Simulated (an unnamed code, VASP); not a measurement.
**Cross-check of HfTe2 between VASP and the unnamed code**

One calculation is typed for both programs; each brings its own data sets. How far apart do they land? The cell is taken from a series of runs on this material, whose earlier steps may have relaxed, scaled, displaced or heated it; both programs get it as it stands.

Main program and level: unnamed code; plane waves, with VASP 6.6.1 beside it; PBEsol.

## Step 1: The starting structure

The cell holds 3 atoms: 1 Hf and 2 Te. Cell: a = 3.880 Å, b = 3.880 Å, c = 30.424 Å, α = 90.0°, β = 90.0°, γ = 120.0°. Vacuum lies along c.

## Step 2: VASP: zone-centre phonons, PBEsol

Second derivatives magnify differences that forces hide, and they need a tight electronic threshold.

Lines of VASP's logs that name or quote its potential files are left out.

INCAR reads:

```
SYSTEM = HfTe2
PREC = Accurate
ENCUT = 500
EDIFF = 1E-08
NELM = 120
ISMEAR = 1
SIGMA = 0.2
LREAL = .FALSE.
ALGO = Normal
GGA = PS
NBANDS = 17
LASPH = .TRUE.
LORBIT = 11
LWAVE = .FALSE.
LCHARG = .FALSE.
ISIF = 2
LDIPOL = .TRUE.
IDIPOL = 3
DIPOL = 0.5 0.5 0.329
LVHAR = .TRUE.
IBRION = 8
GGA_COMPAT = .FALSE.
NELMDL = -8
KPAR = 2
```

POSCAR reads:

```
HfTe2
1.0
    3.8802843735      0.0000000000      0.0000000000
   -1.9401421868      3.3604248414      0.0000000000
    0.0000000000      0.0000000000     30.4240000000
Hf Te
1 2
Direct
    0.0000000000      0.0000000000      0.3286878780
    0.3333333333      0.6666666667      0.3872389962
    0.6666666667      0.3333333333      0.2701367598
```

KPOINTS reads:

```
Automatic mesh
0
Gamma
12 12 1
0 0 0
```

Potentials, in the order of the species: Hf_pv and Te (PBE family, release 64).

Started as:

```
> mpirun -np 2 vasp_std
```

Numbers of over 12 decimals in the logs are rounded to 6 here.

Output:

```text
[banner, memory and clock lines left out]
running    2 mpi-ranks, on    1 nodes
 distrk:  each k-point on    1 cores,    2 groups
 distr:  one band on    1 cores,    1 groups

 POSCAR found type information on POSCAR HfTe
 POSCAR found :  2 types and       3 ions
|                                                                             |
|               ----> ADVICE to this user running VASP <----                  |
|                                                                             |
|     You enforced a specific xc type in the INCAR file but a different       |
|     [... a line on the potential file left out ...]
|     I HOPE YOU KNOW WHAT YOU ARE DOING!                                     |
|                                                                             |

 LDA part: xc-table for (Slater+PW92), standard interpolation
 POSCAR, INCAR and KPOINTS ok, starting setup
 FFT: planning ... GRIDC
 FFT: planning ... GRID_SOFT
 FFT: planning ... GRID
 WAVECAR not read
 entering main loop
       N       E                     dE             d eps       ncg     rms          rms(c)
DAV:   1     0.950822949226E+02    0.95082E+02   -0.84708E+03   798   0.864E+02
DAV:   2    -0.113554662344E+02   -0.10644E+03   -0.10314E+03   887   0.150E+02
DAV:   3    -0.205409601628E+02   -0.91855E+01   -0.91232E+01   937   0.441E+01
DAV:   4    -0.207815316271E+02   -0.24057E+00   -0.24036E+00  1033   0.780E+00
DAV:   5    -0.207844093075E+02   -0.28777E-02   -0.28770E-02  1050   0.895E-01
DAV:   6    -0.207844813787E+02   -0.72071E-04   -0.72069E-04  1060   0.989E-02
DAV:   7    -0.207844827515E+02   -0.13727E-05   -0.13729E-05  1049   0.152E-02
DAV:   8    -0.207844827883E+02   -0.36817E-07   -0.36882E-07  1052   0.191E-03    0.449E+01
DAV:   9    -0.200022797330E+02    0.78220E+00   -0.25771E+00   692   0.693E+00    0.312E+01
DAV:  10    -0.199340577699E+02    0.68222E-01   -0.15457E+00   822   0.626E+00    0.870E+00
DAV:  11    -0.198690877246E+02    0.64970E-01   -0.29304E-01   784   0.254E+00    0.785E-01
DAV:  12    -0.198672999766E+02    0.17877E-02   -0.28541E-02   937   0.831E-01    0.922E-01
DAV:  13    -0.198665313839E+02    0.76859E-03   -0.60892E-03   884   0.382E-01    0.331E-01
DAV:  14    -0.198666509968E+02   -0.11961E-03   -0.60385E-04   817   0.123E-01    0.218E-01
[...]
DAV:  23    -0.198673245780E+02   -0.70325E-05   -0.15146E-07   776   0.896E-04    0.106E-03
DAV:  24    -0.198673292636E+02   -0.46856E-05   -0.14876E-07   789   0.778E-04    0.383E-04
DAV:  25    -0.198673311845E+02   -0.19208E-05   -0.19692E-08   720   0.433E-04    0.428E-04
DAV:  26    -0.198673319976E+02   -0.81312E-06   -0.15373E-08   673   0.266E-04    0.392E-04
DAV:  27    -0.198673322969E+02   -0.29936E-06   -0.16890E-09   664   0.139E-04    0.148E-04
DAV:  28    -0.198673323381E+02   -0.41156E-07    0.53899E-10   735   0.446E-05    0.716E-05
DAV:  29    -0.198673323658E+02   -0.27679E-07    0.57825E-10   559   0.320E-05    0.449E-05
DAV:  30    -0.198673323746E+02   -0.88007E-08    0.66510E-10   572   0.167E-05
   1 F= -.19867332E+02 E0= -.19866870E+02  d E =-.138632E-02
 Linear response reoptimize wavefunctions to high precision
DAV:   1    -0.198673323772E+02   -0.26751E-08    0.66293E-10   589   0.959E-06
DAV:   2    -0.198673323773E+02   -0.30013E-10    0.67176E-10   429   0.383E-06
 Linear response DOF=           4
 Linear response progress:
  Degree of freedom:   1/  4
       N       E                     dE             d eps       ncg     rms          rms(c)
RMM:   1    -0.214852441776E+00   -0.21485E+00    0.48025E+00  1596   0.132E+01
RMM:   2    -0.223856103889E+00   -0.90037E-02   -0.39850E-02  2251   0.126E+00    0.430E-01
RMM:   3    -0.223482444534E+00    0.37366E-03   -0.22375E-03  3126   0.229E-01    0.131E-01
RMM:   4    -0.223192967611E+00    0.28948E-03   -0.19970E-04  3205   0.681E-02    0.113E-01
RMM:   5    -0.222864227639E+00    0.32874E-03   -0.43990E-05  2950   0.414E-02    0.104E-02
RMM:   6    -0.222829375476E+00    0.34852E-04   -0.51415E-06  3429   0.128E-02    0.234E-03
RMM:   7    -0.222836529620E+00   -0.71541E-05    0.18793E-08  3116   0.441E-03    0.350E-03
RMM:   8    -0.222836255454E+00    0.27417E-06    0.16341E-07  3444   0.150E-03    0.224E-03
RMM:   9    -0.222835809747E+00    0.44571E-06    0.29002E-08  3360   0.613E-04    0.740E-04
RMM:  10    -0.222835544169E+00    0.26558E-06   -0.50704E-08  3474   0.262E-04    0.323E-04
RMM:  11    -0.222835544849E+00   -0.68021E-09    0.45017E-08  3560   0.122E-04    0.274E-04
 first order change of Fermi-energy  -0.35125E-03
 force on displaced ion       1 direction 1 :  -3.991   0.000   0.000
 Linear response progress:
  Degree of freedom:   2/  4
       N       E                     dE             d eps       ncg     rms          rms(c)
RMM:   1    -0.268496184205E+00   -0.26850E+00    0.48825E+00   748   0.129E+01
RMM:   2    -0.273741210903E+00   -0.52450E-02   -0.64339E-02  1096   0.143E+00    0.635E-01
RMM:   3    -0.259109162996E+00    0.14632E-01   -0.34317E-02  1160   0.627E-01    0.337E-01
RMM:   4    -0.257500732527E+00    0.16084E-02   -0.18073E-03  1249   0.177E-01    0.223E-01
RMM:   5    -0.257389502390E+00    0.11123E-03   -0.27221E-04  1426   0.665E-02    0.175E-01
RMM:   6    -0.257204604303E+00    0.18490E-03   -0.22051E-04  1220   0.621E-02    0.267E-02
RMM:   7    -0.257252456118E+00   -0.47852E-04   -0.38720E-05  1429   0.220E-02    0.192E-02
RMM:   8    -0.257259631145E+00   -0.71750E-05   -0.37336E-06  1473   0.677E-03    0.166E-02
RMM:   9    -0.257259258987E+00    0.37216E-06   -0.11915E-06  1477   0.277E-03    0.319E-02
RMM:  10    -0.257373945043E+00   -0.11469E-03   -0.12532E-05  1335   0.140E-02    0.980E-02
RMM:  11    -0.257387603754E+00   -0.13659E-04    0.10335E-06  1238   0.574E-03    0.320E-02
RMM:  12    -0.257388719267E+00   -0.11155E-05    0.68741E-07  1455   0.148E-03    0.354E-02
RMM:  13    -0.257388528424E+00    0.19084E-06    0.17328E-06  1466   0.558E-04    0.349E-02
RMM:  14    -0.257399860325E+00   -0.11332E-04    0.60216E-07  1252   0.163E-03    0.208E-02
[...]
RMM:  25    -0.257411631268E+00    0.84706E-07    0.26681E-08  1437   0.252E-05    0.267E-05
RMM:  26    -0.257411619243E+00    0.12025E-07    0.70941E-09  1364   0.152E-05    0.183E-06
RMM:  27    -0.257411640626E+00   -0.21383E-07   -0.45702E-09  1376   0.758E-06    0.117E-05
RMM:  28    -0.257411697971E+00   -0.57345E-07    0.10927E-08  1262   0.661E-06    0.549E-06
RMM:  29    -0.257411739865E+00   -0.41894E-07    0.44769E-09  1237   0.507E-06    0.144E-06
RMM:  30    -0.257411782036E+00   -0.42171E-07    0.83871E-10  1166   0.461E-06    0.344E-07
RMM:  31    -0.257411802298E+00   -0.20262E-07   -0.17108E-10  1059   0.402E-06    0.135E-06
RMM:  32    -0.257411808000E+00   -0.57026E-08   -0.27403E-09   963   0.385E-06    0.973E-07
 first order change of Fermi-energy   0.61615E-01
 force on displaced ion       1 direction 3 :   0.000   0.000 -15.187
 Linear response progress:
  Degree of freedom:   3/  4
       N       E                     dE             d eps       ncg     rms          rms(c)
RMM:   1    -0.425631710843E-01   -0.42563E-01    0.45933E-02  6151   0.102E+00
RMM:   2    -0.432618205559E-01   -0.69865E-03   -0.22462E-03  4773   0.246E-01    0.276E-01
RMM:   3    -0.433600516594E-01   -0.98231E-04   -0.27810E-04  4478   0.896E-02    0.172E-01
RMM:   4    -0.435433262756E-01   -0.18327E-03   -0.87803E-05  4413   0.514E-02    0.123E-02
RMM:   5    -0.435307084356E-01    0.12618E-04   -0.56253E-06  4647   0.134E-02    0.707E-03
RMM:   6    -0.435175939486E-01    0.13114E-04   -0.89951E-07  4641   0.535E-03    0.291E-03
RMM:   7    -0.435168705666E-01    0.72338E-06   -0.80515E-08  4951   0.155E-03    0.212E-03
RMM:   8    -0.435155506697E-01    0.13199E-05   -0.90008E-09  4694   0.550E-04    0.613E-04
RMM:   9    -0.435158892011E-01   -0.33853E-06   -0.92139E-09  4919   0.198E-04    0.349E-04
RMM:  10    -0.435159085520E-01   -0.19351E-07   -0.65031E-10  4882   0.751E-05    0.852E-05
RMM:  11    -0.435158956522E-01    0.12900E-07    0.35561E-09  4972   0.257E-05    0.356E-05
RMM:  12    -0.435158689549E-01    0.26697E-07   -0.11812E-09  4626   0.120E-05    0.440E-06
RMM:  13    -0.435158676046E-01    0.13503E-08   -0.16416E-09  5009   0.539E-06    0.166E-06
 first order change of Fermi-energy   0.23000E-03
 force on displaced ion       2 direction 1 :  -3.387  -0.000   0.001
 Linear response progress:
  Degree of freedom:   4/  4
       N       E                     dE             d eps       ncg     rms          rms(c)
RMM:   1    -0.994971289390E-01   -0.99497E-01    0.17208E-02  1616   0.155E+00
RMM:   2    -0.754709858140E-01    0.24026E-01   -0.11792E-02  1294   0.512E-01    0.504E-01
RMM:   3    -0.723598344336E-01    0.31112E-02   -0.93729E-03  1191   0.324E-01    0.249E-01
RMM:   4    -0.719614477041E-01    0.39839E-03   -0.57445E-04   998   0.106E-01    0.155E-01
RMM:   5    -0.721008520735E-01   -0.13940E-03   -0.97562E-05  1210   0.420E-02    0.282E-02
RMM:   6    -0.721672171428E-01   -0.66365E-04   -0.69873E-06  1235   0.113E-02    0.150E-02
RMM:   7    -0.722349968368E-01   -0.67780E-04   -0.27050E-06  1154   0.642E-03    0.278E-03
RMM:   8    -0.722554267398E-01   -0.20430E-04   -0.74451E-07  1151   0.265E-03    0.183E-03
RMM:   9    -0.722974374765E-01   -0.42011E-04   -0.12577E-06  1145   0.307E-03    0.664E-04
RMM:  10    -0.723121653878E-01   -0.14728E-04   -0.34117E-07  1203   0.136E-03    0.462E-04
RMM:  11    -0.723254657001E-01   -0.13300E-04   -0.51129E-07  1180   0.152E-03    0.264E-04
RMM:  12    -0.723270927626E-01   -0.16271E-05   -0.14796E-07  1192   0.785E-04    0.208E-04
RMM:  13    -0.723285471916E-01   -0.14544E-05   -0.14305E-07  1213   0.679E-04    0.876E-05
RMM:  14    -0.723274577601E-01    0.10894E-05    0.28657E-08  1243   0.354E-04    0.583E-05
[...]
RMM:  18    -0.723249030945E-01    0.16648E-06   -0.30971E-08  1178   0.324E-05    0.653E-06
RMM:  19    -0.723248573381E-01    0.45756E-07   -0.18538E-08  1122   0.138E-05    0.442E-06
RMM:  20    -0.723248946479E-01   -0.37310E-07   -0.10566E-08  1149   0.701E-06    0.148E-06
RMM:  21    -0.723249265718E-01   -0.31924E-07   -0.63409E-10  1086   0.747E-06    0.171E-06
RMM:  22    -0.723249769725E-01   -0.50401E-07    0.89067E-10   999   0.389E-06    0.728E-07
RMM:  23    -0.723250495434E-01   -0.72571E-07    0.21766E-09  1061   0.397E-06    0.569E-07
RMM:  24    -0.723250739035E-01   -0.24360E-07    0.30103E-09   829   0.291E-06    0.378E-07
RMM:  25    -0.723250762004E-01   -0.22969E-08    0.31016E-09   864   0.296E-06    0.121E-07
 first order change of Fermi-energy   0.11809E+00
 force on displaced ion       2 direction 3 :   0.000   0.000  -7.257
 Linear response finished
```

OUTCAR, selected parts (step 2):

```text
ion  position               nearest neighbor table
   1  0.000  0.000  0.329-   3 2.86   2 2.86   3 2.86   2 2.86   3 2.86   2 2.86
   2  0.333  0.667  0.387-   1 2.86   1 2.86   1 2.86
   3  0.667  0.333  0.270-   1 2.86   1 2.86   1 2.86

  LATTYP: Found a hexagonal cell.
 ALAT       =     3.8802843735
 C/A-ratio  =     7.8406624545

 Subroutine GETGRP returns: Found 12 space group operations
 (whereof  6 operations were pure point group operations)

The static configuration has the point symmetry C_3v.
 The point group associated with its full space group is D_3d.

 Found     19 irreducible k-points:

   k-points           NKPTS =     19   k-points in BZ     NKDIM =     19   number of bands    NBANDS=     17

   dimension x,y,z NGX =    28 NGY =   28 NGZ =  224
   dimension x,y,z NGXF=    56 NGYF=   56 NGZF=  448

   ENCUT  =  500.0 eV  36.75 Ry    6.06 a.u.   7.07  7.07 55.47*2*pi/ulx,y,z

   NELECT =      22.0000    total number of electrons

 k-points in reciprocal lattice and weights: Automatic mesh
   0.00000000  0.00000000  0.00000000       0.007
   0.08333333  0.00000000  0.00000000       0.042
   0.16666667 -0.00000000  0.00000000       0.042
   0.25000000 -0.00000000  0.00000000       0.042
   0.33333333 -0.00000000  0.00000000       0.042
   0.41666667  0.00000000  0.00000000       0.042
   0.50000000 -0.00000000  0.00000000       0.021
   0.08333333  0.08333333  0.00000000       0.042
   0.16666667  0.08333333  0.00000000       0.083
[...]
0.33333333  0.25000000  0.00000000       0.083
   0.33333333  0.33333333  0.00000000       0.014

 dipolmoment           0.000000      0.000000      0.000000 electrons x Angstroem

 average (electrostatic) potential at core
       1 -45.3441       2 -96.2165       3 -96.2165

  Total       -0.0553916     -0.0553916     -0.0467236      0.0000000     -0.0000000      0.0000000
  in kB       -0.2237073     -0.2237073     -0.1887005      0.0000000     -0.0000000      0.0000000
  external PRESSURE =      -0.2120384 kB  Pullay stress =       0.0000000 kB

  energy-cutoff  :      500.00
  volume of cell :      396.71
      direct lattice vectors                 reciprocal lattice vectors
     3.880284373  0.000000000  0.000000000     0.257713070  0.148790711  0.000000000
    -1.940142187  3.360424841  0.000000000     0.000000000  0.297581421  0.000000000
     0.000000000  0.000000000 30.424000000     0.000000000  0.000000000  0.032868788

 POSITION                                       TOTAL-FORCE (eV/Angst)
 -----------------------------------------------------------------------------------
      0.00000      0.00000     10.00000         0.000000      0.000000     -0.000000
     -0.00000      2.24028     11.78136         0.000000     -0.000000     -0.011203
      1.94014      1.12014      8.21864        -0.000000      0.000000      0.011203
 -----------------------------------------------------------------------------------
    total drift:                                0.000000     -0.000000      0.000012

 Eigenvectors and eigenvalues of the dynamical matrix
 ----------------------------------------------------

   1 f  =    5.530549 THz    34.749466 2PiTHz  184.479266 cm-1    22.872504 meV
             X         Y         Z           dx          dy          dz
      0.000000  0.000000 10.000000    -0.000000   -0.000000   -0.826416
     -0.000000  2.240283 11.781359    -0.000000   -0.000000    0.398143
      1.940142  1.120142  8.218641     0.000000    0.000000    0.398143

   2 f  =    4.278618 THz    26.883353 2PiTHz  142.719350 cm-1    17.694936 meV
             X         Y         Z           dx          dy          dz
      0.000000  0.000000 10.000000    -0.000000    0.000000   -0.000000
     -0.000000  2.240283 11.781359    -0.000000    0.000000    0.707107
      1.940142  1.120142  8.218641     0.000000   -0.000000   -0.707107

   3 f  =    3.046239 THz    19.140086 2PiTHz  101.611607 cm-1    12.598228 meV
             X         Y         Z           dx          dy          dz
      0.000000  0.000000 10.000000     0.327362   -0.694086   -0.000000
     -0.000000  2.240283 11.781359    -0.193396    0.410046   -0.000000
      1.940142  1.120142  8.218641    -0.193396    0.410046   -0.000000

   4 f  =    3.046239 THz    19.140086 2PiTHz  101.611607 cm-1    12.598228 meV
             X         Y         Z           dx          dy          dz
      0.000000  0.000000 10.000000    -0.694086   -0.327362   -0.000000
     -0.000000  2.240283 11.781359     0.410046    0.193396    0.000000
      1.940142  1.120142  8.218641     0.410046    0.193396   -0.000000

   5 f  =    3.026750 THz    19.017631 2PiTHz  100.961514 cm-1    12.517627 meV
             X         Y         Z           dx          dy          dz
      0.000000  0.000000 10.000000     0.000000   -0.000000   -0.000000
     -0.000000  2.240283 11.781359     0.301639   -0.639542   -0.000000
      1.940142  1.120142  8.218641    -0.301639    0.639542   -0.000000

   6 f  =    3.026750 THz    19.017631 2PiTHz  100.961514 cm-1    12.517627 meV
             X         Y         Z           dx          dy          dz
      0.000000  0.000000 10.000000     0.000000   -0.000000   -0.000000
     -0.000000  2.240283 11.781359     0.639542    0.301639    0.000000
      1.940142  1.120142  8.218641    -0.639542   -0.301639   -0.000000

   7 f/i=    0.001493 THz     0.009384 2PiTHz    0.049816 cm-1     0.006176 meV
             X         Y         Z           dx          dy          dz
      0.000000  0.000000 10.000000    -0.624273   -0.146159   -0.000000
     -0.000000  2.240283 11.781359    -0.528355   -0.123702   -0.000000
      1.940142  1.120142  8.218641    -0.528355   -0.123702   -0.000000

   8 f/i=    0.001493 THz     0.009384 2PiTHz    0.049816 cm-1     0.006176 meV
             X         Y         Z           dx          dy          dz
      0.000000  0.000000 10.000000    -0.146159    0.624273   -0.000000
     -0.000000  2.240283 11.781359    -0.123702    0.528355   -0.000000
      1.940142  1.120142  8.218641    -0.123702    0.528355   -0.000000

   9 f/i=    0.546016 THz     3.430719 2PiTHz   18.213127 cm-1     2.258139 meV
             X         Y         Z           dx          dy          dz
      0.000000  0.000000 10.000000     0.000000   -0.000000   -0.563060
     -0.000000  2.240283 11.781359     0.000000   -0.000000   -0.584365
      1.940142  1.120142  8.218641     0.000000   -0.000000   -0.584365

 ELASTIC MODULI CONTR FROM IONIC RELAXATION (kBar)
 Direction    XX          YY          ZZ          XY          YZ          ZX
 --------------------------------------------------------------------------------
 XX         -77.3775    -45.2781   -122.3121      0.0000     44.8795     -0.0000
 YY         -45.2781    -77.3775   -122.3121      0.0000    -44.8795      0.0000
 ZZ        -122.3121   -122.3121   -243.9390      0.0000      0.0000     -0.0000
 XY           0.0000      0.0000      0.0000    -16.0497      0.0000     40.4017
 YZ          44.8795    -44.8795      0.0000      0.0000   -125.4957      0.0000
 ZX          -0.0000      0.0000     -0.0000     40.4017      0.0000   -101.7025
 --------------------------------------------------------------------------------

 vacuum level on the upper side and lower side of the slab         2.295         2.295
```

Energies printed during the response cycles are not total energies of the cell. Harder data sets than Hf_pv exist (the GW ones), and pressures, volumes and forces can shift noticeably with them. The PAW data sets were made with PBE, which is usual practice but a small mismatch for other functionals.

## A fault in the set-up: the dipole correction in a response run

The input of VASP's phonon run in step 2 combines linear response (IBRION = 8) with the dipole correction (LDIPOL). VASP doesn't warn of that, but in this version the combination can spoil the modes that move atoms along the normal. The modes show it: a free slab can be moved in any direction at no cost, so three of them must be zero, yet only two lie within 10 cm⁻¹ of zero.

The rerun leaves the dipole correction out. Changes to INCAR:

```diff
-LDIPOL = .TRUE.
-IDIPOL = 3
-DIPOL = 0.5 0.5 0.329
-LVHAR = .TRUE.
-KPAR = 2
+KPAR = 4
```

KPAR shares the k points among the ranks. The runs side by side:

| run | LDIPOL |
| --- | --- |
| first run | on |
| rerun | off |
| finite displacements | on |

The modes in cm⁻¹, with imaginary ones negative and each column sorted, so that a row need not be the same vibration throughout:

| no. | first run | rerun | finite displacements |
| --- | --- | --- | --- |
| 1 | -18.2 | -0.1 | 0.0 |
| 2 | 0.0 | -0.1 | 0.0 |
| 3 | 0.0 | 0.0 | 0.0 |
| 4 | 101.0 | 101.0 | 100.9 |
| 5 | 101.0 | 101.0 | 100.9 |
| 6 | 101.6 | 101.6 | 101.7 |
| 7 | 101.6 | 101.6 | 101.7 |
| 8 | 142.7 | 142.7 | 142.7 |
| 9 | 184.5 | 181.8 | 181.9 |

Finite displacements (IBRION = 6) are an independent check, and do work with the dipole correction. Row by row, the rerun and that check differ by at most 0.2 cm⁻¹. Differences are taken before rounding. The first run was on 2 MPI ranks of Intel Xeon Platinum 8488C (Sapphire Rapids), shared host. The new runs used another build of VASP 6.6.1, on 4 MPI ranks of AMD EPYC (Zen 3) in a virtual machine, shared host.

Row by row, the first run and the rerun differ most at no. 1 (-18.2 against -0.1 cm⁻¹). The new values replace the first ones. The other numbers above are still those of the first settings.

(Part 1 of 2 ends here.)

[Lines on the potential files, build, host, timing and source positions are cut from VASP's logs without a mark.]

[Logs are printed without paths, hosts, clocks, repeated set-up lines and the standing remarks that a program may print on its own settings, such as how far it seeks lower states.]

[Hosts, paths, dates, database ids (printed as entryN), source tags and the programs' standing remarks are cut or masked in the printed files.]

[VASP runs that did not converge can be left out without a line of their own.]
